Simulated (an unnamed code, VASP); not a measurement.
**Two plane-wave programs on Fe4Pt**

```xyz
10
Lattice="2.5404 0.0000 0.0000 -1.2702 2.2000 0.0000 0.0000 0.0000 21.9801" Properties=species:S:1:pos:R:3 pbc="T T T"
Fe    1.2702    0.7333    3.2970
Fe    1.2702    0.7333    7.6930
Fe    1.2702    0.7333   12.0890
Fe    1.2702    0.7333   20.8811
Fe    0.0000    1.4667    1.0990
Fe    0.0000    1.4667    9.8910
Fe    0.0000    1.4667   14.2871
Fe    0.0000    1.4667   18.6831
Pt    1.2702    0.7333   16.4851
Pt    0.0000    1.4667    5.4950
```

Alike in both runs: task single point; functional PBE; k mesh 6 × 6 × 1; occupations gaussian, width 0.1 eV; collinear spin.

|  | VASP | unnamed code |
| --- | --- | --- |
| version | VASP 6.6.1 | unnamed code |
| potentials or method | VASP PAW PBE potentials, release 64 (Fe, Pt), cutoff 520 eV | scalar-relativistic, plane waves, PAW |
| valence electrons in the cell | 84 | 164 |

|  | VASP | unnamed code | unnamed code less VASP |
| --- | --- | --- | --- |
| gap on the k mesh at the Fermi level (eV) | none | none | - |
| pressure (GPa) | 15.8 | 16.3 | +0.52 |
| traceless stress, the component that is largest in VASP (GPa) | -11.38 | -11.89 | -0.511 |
| rms of the force components (eV/Å) | 0.284 | 0.280 | -0.0038 |
| net moment per atom (μB) | 2.17 | 2.18 | +0.014 |
| size of the moment on the site where the two differ most (μB) | 0.21 | 0.28 | +0.072 |

Site moments also hang on the region over which each program counts them. Atom by atom the forces differ by 0.004 eV/Å (rms over components). A gap of «none» marks a metal or a gap that the smearing closes. VASP's potentials hold 84 valence electrons a cell and the unnamed code's 164, so a difference there can come from the potentials and not from the codes.

The k mesh is coarse, so the values compare programs but aren't converged. Spin-orbit coupling is off throughout. Noted on VASP's run: too few bands were computed for a metal, which may touch its energy and stress.

Time and hardware:

|  | VASP | unnamed code |
| --- | --- | --- |
| wall time | not given | 25 s |
| run on | 1 core | 1 thread |
| processor | Intel Xeon Platinum 8488C (Sapphire Rapids) | Intel Xeon at 2.7 GHz |
| launch command | `mpirun -np 1 vasp_std > vasp.out` | `dft run input.yaml --threads 1 --pin off --max-ram 2560MiB --backend cpu --events-out ev --progress --plain --runs-dir out` |

Each time is that of a single run on a shared host, so it is rough. A time includes anything else that the run computed. The unnamed code was a development build.

A closer look at the VASP input:

There is a warning in the output of the VASP run above:

```
Your highest band is occupied at some k-points! Unless you are
performing a calculation for an insulator or semiconductor, without
unoccupied bands, you have included TOO FEW BANDS!! Please increase
the parameter NBANDS in file INCAR to ensure that the highest band
is unoccupied at all k-points. It is always recommended to include
a few unoccupied bands to accelerate the convergence of
molecular-dynamics runs (even for insulators or semiconductors),
since the presence of unoccupied bands improves wavefunction
prediction and helps to suppress 'band-crossings'.
```

With 57 bands the highest one wasn't always empty. A run without an empty band can't tell whether further states should be occupied, and if they should, its results are off.

The run was repeated with this line in the INCAR, and nothing else changed:

```
NBANDS = 80
```

The warning no longer appears.

|  | first run | second run |
| --- | --- | --- |
| energy per atom, σ → 0 (eV) | -7.6630 | -7.6669 |
| pressure (GPa) | 15.80 | 16.04 |
| size of the cell's net moment (μB) | 21.71 | 21.86 |
| largest force on an atom (eV/Å) | 0.776 | 0.764 |

With the change the net moment rises by 0.15 μB and the energy per atom falls by 0.0039 eV. As far as this setting goes, the second run's values are the better ones. The other settings and the input cell are as before, and weren't tested.

Both runs used VASP 6.6.1, the later one in a build with local bug fixes that don't change this comparison.
